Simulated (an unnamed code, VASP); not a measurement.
# SnCl2: VASP beside the unnamed code, part 2 of 2

Wanted: the spread between two codes on one cell, functional and k mesh. The cell is taken from a series of runs on this material, whose earlier steps may have relaxed, scaled, displaced or heated it; both programs get it as it stands.

VASP 6.6.1 and the unnamed code.

So far: Starting point; VASP: zone-centre phonons, PBE.

## (3) the unnamed code: zone-centre phonons, PBE

Level of this step: the unnamed code beside VASP: Kohn-Sham DFT, plane waves, PBE (unnamed code).

The unnamed code runs on its default PAW (the set named soft_2) files.

The same cell, functional and mesh now go to the unnamed code, which takes its cutoff from its data sets.

File input.yaml:

```yaml
crystal:
  lattice:
    - [4.2967131704, 0.0, 0.0]
    - [-2.1483565852, 3.7210627583, 0.0]
    - [0.0, 0.0, 29.2]
  atoms:
    - { symbol: Sn, position: [0.0, 0.0, 0.3424657534] }
    - { symbol: Cl, position: [0.3333333333, 0.6666666667, 0.3934003927] }
    - { symbol: Cl, position: [0.6666666667, 0.3333333333, 0.2915311141] }
  periodic: [true, true, false]
kpoints:
  mp_grid: { grid: [9, 9, 1] }
hamiltonian:
  xc: pbe
scf:
  occupations: { method: fixed }
output:
  eigenvalues: true
phonons:
  method: dfpt
  qmesh: [3, 3, 1]
  temperatures: { t_max: 1000, t_step: 50 }
  qpath:
    path:
      - [0.0, 0.0, 0.0]
      - [0.5, 0.0, 0.0]
      - [0.33333333, 0.33333333, 0.0]
      - [0.0, 0.0, 0.0]
    npoints: 10
  isolated: true
  non_analytic_term:
    high_frequency_dielectric_tensor: [[1.7348, 0.0, 0.0], [0.0, 1.7348, 0.0], [0.0, 0.0, 1.1387]]
    born_effective_charges:
      - { species: Sn, tensor: [[4.155, 0.0, 0.0], [0.0, 4.155, 0.0], [0.0, 0.0, 0.5232]] }
      - { species: Cl, tensor: [[-2.0775, 0.0, 0.0], [0.0, -2.0775, 0.0], [0.0, 0.0, -0.2616]] }
      - { species: Cl, tensor: [[-2.0775, 0.0, 0.0], [0.0, -2.0775, 0.0], [0.0, 0.0, -0.2616]] }
    source: "zone-centre run at this cell"
```

Launch:

```console
$ dft run input.yaml --threads 8 --pin off --max-ram 14336MiB --backend cpu --events-out ev --progress --plain --runs-dir out
```

Numbers of over 12 decimals in the logs are rounded to 6 here.

The program printed:

```text
Warning: phonons: the dynamical matrix that this run interpolates holds no multipole term above the dipole-dipole one, and a site of this crystal is no centre of inversion, so its interpolated transverse optical and acoustic branches and sound speeds can stay off near Gamma, and the density of states and the thermodynamics with them. What a run solves at a wave vector of phonons.qpoints, Gamma apart, where the deck admits one, is free of this, and under fd what a larger phonons.supercell samples
Warning: crystal.symmetry: narrowed to the stabiliser of the run's FFT grids — unitary ops 12 → 6. A phonons.method: dfpt run fills in the rows of the dynamical matrix that it does not solve by its symmetry operations, which is exact only for operations that map its FFT grids onto themselves: filled in by any other, the frequencies could depend on the order in which like atoms are typed, or, by more than the grids' own error, on where the crystal sits among the grids' points. Excluded: 6 operations. The run can therefore solve more perturbations, solve them on more k-points, or both, and cost more. [rest of the remark cut]
Engine: dft, aarch64-unknown-linux-gnu
Pseudopotentials: kind: paw
Pseudopotential: Sn, paw, valence charge 14, recommended cutoff 420 eV (normal), Sn.paw
Pseudopotential: Cl, paw, valence charge 7, recommended cutoff 420 eV (normal), Cl.paw
Functional definition: PBE
  parameter kappa = 0.804
  parameter beta = 0.066725
  exchange = pbe_x(kappa = kappa, mu = beta*pi^2/3)
  correlation = pbe_c(beta = beta)
Crystal: 3 atoms, lattice volume = 466.860 Å³
Basis set: ecut = 420 eV, 9067 PW (Γ), exchange–correlation on 60×60×400 points (8 copies of the dense FFT grid, shifted against one another)
Bands: 18, of which v1, the nominal top of the filled ones, is band 14 counted from 1 (13 counted from 0)
Symmetry: 12 space group operations
k-points: 12 of 81 (irreducible under 6 space group operations, time reversal used)
Non-local potential: Sn, projectors of the file, l = 0: 2, l = 1: 2, l = 2: 2, l = 3: 2
Non-local potential: Cl, projectors of the file, l = 0: 2, l = 1: 2, l = 2: 2
PAW form: soft (Blöchl's): semilocal exchange-correlation on the pseudo side does not see the compensation charge
PAW one-centre angular grid: Sn, 590 points (default); XC on 64 Gauss nodes
PAW one-centre angular grid: Cl, 110 points (default); XC on 64 Gauss nodes
Initial density: superposition of atomic densities (neutral atoms: chi_scale 0, normalization atom), corrected by the library's trained network
Initial wavefunctions: pseudopotential atomic-orbital guess
Functional: x = pbe(κ = 0.804, μ = 0.219515), c = pbe(β = 0.066725)
SCF iter   1: F=—  HF=-8186.150261 eV  |F-HF|=—  |Δ(HF+E_count)|=         —  Δρ=3.57e-4  dr2=2.03e-3  ethr=1.77e-3  ⟨swp⟩=6.2  Hψ=1087  notcnv=0  defer=21
preconditioner: auto → Resta (q_TF=auto, 1.707 Å⁻¹)  ε∞=1.5  [insulator: Δε(μ)=2.379 eV  Ē_g=10.039 eV  n_scr=32 (ndim 8)  ℏωp=7.3 eV  f_vac=0.779  ε∞_Penn≈1.5  vacuum switching on, ρ_ref=7.3e-3 e/Å³]
SCF iter   2: F=—  HF=-8186.149593 eV  |F-HF|=—  |Δ(HF+E_count)|=   6.68e-4  Δρ=2.35e-4  dr2=3.09e-4  ethr=7.27e-6  ⟨swp⟩=3.7  Hψ=622  notcnv=0  defer=23
SCF iter   3: F=—  HF=-8186.149718 eV  |F-HF|=—  |Δ(HF+E_count)|=   1.25e-4  Δρ=6.92e-5  dr2=3.80e-5  ethr=1.10e-6  ⟨swp⟩=3.0  Hψ=432  notcnv=0  defer=23
SCF iter   4: F=—  HF=-8186.149750 eV  |F-HF|=—  |Δ(HF+E_count)|=   3.21e-5  Δρ=2.26e-5  dr2=3.71e-6  ethr=1.36e-7  ⟨swp⟩=3.2  Hψ=438  notcnv=0  defer=23
SCF iter   5: F=—  HF=-8186.149749 eV  |F-HF|=—  |Δ(HF+E_count)|=   1.25e-6  Δρ=9.64e-6  dr2=3.67e-7  ethr=1.33e-8  ⟨swp⟩=2.6  Hψ=350  notcnv=0  defer=23
SCF iter   6: F=—  HF=-8186.149573 eV  |F-HF|=—  |Δ(HF+E_count)|=   1.76e-4  Δρ=2.54e-6  dr2=2.74e-8  ethr=1.31e-9  ⟨swp⟩=2.9  Hψ=406  notcnv=0  defer=22
SCF iter   7: F=—  HF=-8186.149573 eV  |F-HF|=—  |Δ(HF+E_count)|=   1.47e-8  Δρ=5.69e-7  dr2=1.20e-9  ethr=9.79e-11  ⟨swp⟩=2.3  Hψ=339  notcnv=0  defer=22
SCF iter   8: F=—  HF=-8186.149573 eV  |F-HF|=—  |Δ(HF+E_count)|=   1.96e-9  Δρ=1.20e-7  dr2=5.41e-11  ethr=4.30e-12  ⟨swp⟩=2.6  Hψ=421  notcnv=0  defer=22
SCF iter   9: F=-8186.149573 eV  HF=-8186.149573 eV  |F-HF|=1.18e-11  |Δ(HF+E_count)|=  3.91e-11  Δρ=9.32e-9  dr2=5.11e-13  ethr=1.00e-12  ⟨swp⟩=23.0  Hψ=2041  notcnv=0
SCF 1 converged in 9 iterations: F = -8186.149573 eV  dr2 = 5.11e-13
  greatest PAW one-centre occupation: 0.993 electrons in one spin orbital (limit 2), on the Sn atom at site 0 (counted from 0), in its partial waves of l = 2
NSCF: frozen V_eff on 12 k-points
NSCF: frozen V_eff on 25 k-points
DFPT response loops at q = (0, 0, 0) (fractional): preconditioner auto → none (the input reference at scf.mixing.eps_inf says where Resta's filter doesn't serve); β = 0.50; Broyden in place of MSR1
NSCF: frozen V_eff on 90 k-points
DFPT response loops at q = (0, 0.333333, 0) (fractional): mixed as the last ones told, above
NSCF: frozen V_eff on 90 k-points
DFPT response loops at q = (0.333333, 0.333333, 0) (fractional): mixed as the last ones told, above
SCF converged after 9 iterations
Free energy (F): -8186.149573 eV
Harris-Foulkes:  -8186.149573 eV  (|F-HF|=1.18e-11)
Internal energy: -8186.149573 eV  (E = F + TS)
E sigma→0 (E₀):  -8186.149573 eV
Fermi energy:    -6.780967 eV
--- Per-component energies (eV) ---
  E_band       = -486.959209
  E_kinetic    = 504.383213
  E_local      = -28003.954182  (includes V_loc(G=0)·N_el)
  E_nonlocal   = 23.552651
  E_hartree    = 13833.705877
  E_xc         = -597.132562
  E_vxc        = -339.595107  (∫ρ·V_xc dr)
  E_paw        = -5448.549183  (= ΣΔE_a)
  E_vpaw       = -338.757736  (= ΣTr[D̂ρ^β])
  E_aug_tail   = 0.000182  (compensation charges beyond the density's cutoff)
  E_ewald      = 11501.844431
  E_smearing   = -0.000000  (= −TS)
  E_closure    = -0.000000  (closes the sum)
  Σ components = -8186.149573   (vs F -8186.149573, Δ=0.00e0)
--- Band table (eV; the first three rows and the last of 12) ---
  k-point 0: bands = [... 10 lower, -8.7161, -8.7161, -8.4429, -7.5672, -4.4053, -2.7212, -2.7212, -0.5108]
  k-point 1: bands = [... 10 lower, -8.7877, -8.6279, -8.4350, -7.3679, -4.1355, -2.8525, -2.6112, -0.3187]
  k-point 2: bands = [... 10 lower, -8.9765, -8.5848, -8.4376, -7.1192, -3.7019, -2.7835, -2.3562, 0.0205]
  k-point 11: bands = [... 10 lower, -9.5790, -8.5198, -8.5198, -6.7810, -2.3281, -2.3281, -2.1789, 1.2068]
--- Phonons (Γ-DFPT): 6 representative perturbations + reference (Σ response iterations 24) ---
  ASR residual: 4.461e-5 → 0.000e0 eV/Å²; symmetrization residual: 2.617e-5 eV/Å²
  The last average, over the group as it would stand without the narrowing to the FFT grids, took up to 6.064e-6 eV/Å² of the zone centre's force constants
  ASR residual per site (eV/Å²): 4.46e-5 2.01e-5 7.41e-6
  Γ frequencies (cm⁻¹): 0.00 0.00 0.00 35.22 35.22 137.49 137.49 164.67 194.90
--- Phonons (arbitrary-q DFPT): 3 irreducible q on the 3×3×1 mesh ---
  q = [0.0000, 0.0000, 0.0000] (star 1, of the zone-centre solve; hermiticity 8.44e-6, symmetrization 6.02e-12, taken by the last average 9.78e-7): -0.00 0.00 0.00 35.22 35.22 137.49 137.49 164.67 194.90
  q = [0.0000, 0.3333, 0.0000] (star 6, 9 solved perturbations on 45 of 81 k-point pairs; hermiticity 5.41e-6, symmetrization 4.83e-10, taken by the last average 8.69e-7): -38.64 -28.01 44.63 62.46 73.18 126.85 150.19 163.34 190.45
  q = [0.3333, 0.3333, 0.0000] (star 2, 6 solved perturbations in 192 linear systems a pass and spin channel, the states on 45 of 81 k-point pairs; hermiticity 1.18e-5, symmetrization 1.23e-6, taken by the last average 2.74e-6): -69.95 46.86 78.73 78.73 88.72 88.72 147.68 147.68 178.30
  sum rule: each row above includes the acoustic sum rule's correction from the zone centre's row sums; it moved no ω² by more than (0.39 cm⁻¹)²
  mesh force constants: q→R imaginary residual 0.00e0; ASR residual 4.461e-5 → 0.000e0 eV/Å²; symmetrization residual 1.332e-15 eV/Å²
  interpolated dispersion: 31 rows × 9 modes
  density of states and harmonic sums: on the 18×18×1 q-mesh, interpolated from the force constants of a 3×3×1 supercell (with the dipole–dipole term of supplied tensors)
  largest difference from the sums on the solved wave vectors: F 2.67e-1 eV, S 3.47e-4 and C_V 8.00e-5 eV/K
  zero-point energy: 0.052337 eV/cell   skipped modes (ω ≤ 0): 37, of them read as no rigid motion or as one in doubt: 34 (9.506e-1 modes/cell left out, lowest -75.10 cm⁻¹)   left out of the sums: 1.07e-1 of the cell's modes: C_V's classical limit lies that fraction below 3 k_B per atom; for a crystal, a wire or a layer, F and S can be off by more, and a phonons.interpolated_qmesh denser along its periods is the remedy for the sampling
```

Run time: 95 s. Hardware: 8 threads of Arm Neoverse V2, shared host.

## (4) Comparison

Known differences besides the potentials themselves: fixed occupations in the unnamed code, narrow Gaussian smearing in VASP; the unnamed code cuts the interaction across the vacuum, VASP repeats the sheet with a dipole correction (LDIPOL); VASP's run holds the zone centre alone; the cutoff is 420 eV in the unnamed code and 500 eV in VASP. Total energies have different zeros and are not compared.

The two programs side by side:

| quantity | unnamed code | VASP | difference |
| --- | --- | --- | --- |
| frequency 1 of the sorted lists (cm⁻¹) | 0.0 | -109.5 | +109.5 |

That frequency is where the two lists differ most. Here are all the zone-centre modes by rising frequency (cm⁻¹; imaginary ones negative). Three are rigid translations and should lie at zero:

| program | modes |
| --- | --- |
| unnamed code | 0.0, 0.0, 0.0, 35.2, 35.2, 137.5, 137.5, 164.7, 194.9 |
| VASP | -109.5, -2.9, -2.9, 35.2, 35.2, 137.8, 137.8, 165.7, 254.4 |

Not compared: the zone-centre modes one by one (VASP has an acoustic mode far from zero). Where the cell holds vacuum, a pressure given here is an average over it and none of the material.

## (5) Results

```
difference in frequency 1 of the sorted lists (zone-centre phonons, PBE) : 110 cm⁻¹
```

In words: The difference in frequency 1 of the sorted lists is 110 cm⁻¹ (zone-centre phonons, PBE). What causes the difference of the zone-centre phonons, PBE pair stays open here. Such differences can come from data sets, numerical settings and the points named under the comparisons, not from the functional's error against experiment.

## Rerun: the dipole correction in a response run

The run discussed here is shown in an earlier part, not in this one.

The input of VASP's phonon run of SnCl2 at PBE combines linear response (IBRION = 8) with the dipole correction (LDIPOL). VASP doesn't warn of that, but in this version the combination can spoil the modes that move atoms along the normal. The modes show it: a free slab can be moved in any direction at no cost, so three of them must be zero, yet only two lie within 10 cm⁻¹ of zero.

The rerun leaves the dipole correction out. Changes to INCAR:

```diff
-LDIPOL = .TRUE.
-IDIPOL = 3
-DIPOL = 0.5 0.5 0.342
-LVHAR = .TRUE.
-KPAR = 2
+KPAR = 4
```

KPAR shares the k points among the ranks. The runs of the test:

| run | LDIPOL |
| --- | --- |
| first run | on |
| rerun | off |
| finite displacements | on |

The modes in cm⁻¹, with imaginary ones negative and each column sorted, so that a row need not be the same vibration throughout:

| no. | first run | rerun | finite displacements | unnamed code, unchanged |
| --- | --- | --- | --- | --- |
| 1 | -109.5 | -3.0 | -2.6 | 0.0 |
| 2 | -2.9 | -3.0 | -2.6 | 0.0 |
| 3 | -2.9 | -0.1 | -0.1 | 0.0 |
| 4 | 35.2 | 35.2 | 34.7 | 35.2 |
| 5 | 35.2 | 35.2 | 34.7 | 35.2 |
| 6 | 137.8 | 137.8 | 137.6 | 137.5 |
| 7 | 137.8 | 137.8 | 137.6 | 137.5 |
| 8 | 165.7 | 165.2 | 165.1 | 164.7 |
| 9 | 254.4 | 193.5 | 195.2 | 194.9 |

Finite displacements (IBRION = 6) are an independent check, and do work with the dipole correction. Row by row, the rerun and that check differ by at most 1.7 cm⁻¹. The first run was on 2 MPI ranks of AMD EPYC 9R14 (Zen 4), shared host. The new runs used another build of VASP 6.6.1, on 4 MPI ranks of AMD EPYC (Zen 3) in a virtual machine, shared host.

Row by row, the first run and the rerun differ most at no. 1 (-109.5 against -3.0 cm⁻¹) and no. 9 (254.4 against 193.5 cm⁻¹). Row by row, the rerun and the unnamed code differ by at most 3.0 cm⁻¹. These values supersede the first ones. Other numbers and conclusions above still rest on the first settings, and may be off too.

[Lines on the potential files, build, host, timing and source positions are cut from VASP's logs without a mark.]

[Logs are printed without paths, hosts, clocks, repeated set-up lines and the standing remarks that a program may print on its own settings, such as how far it seeks lower states.]

[Hosts, paths, dates, database ids (printed as entryN), source tags and the programs' standing remarks are cut or masked in the printed files.]

[VASP runs that did not converge can be left out without a line of their own.]
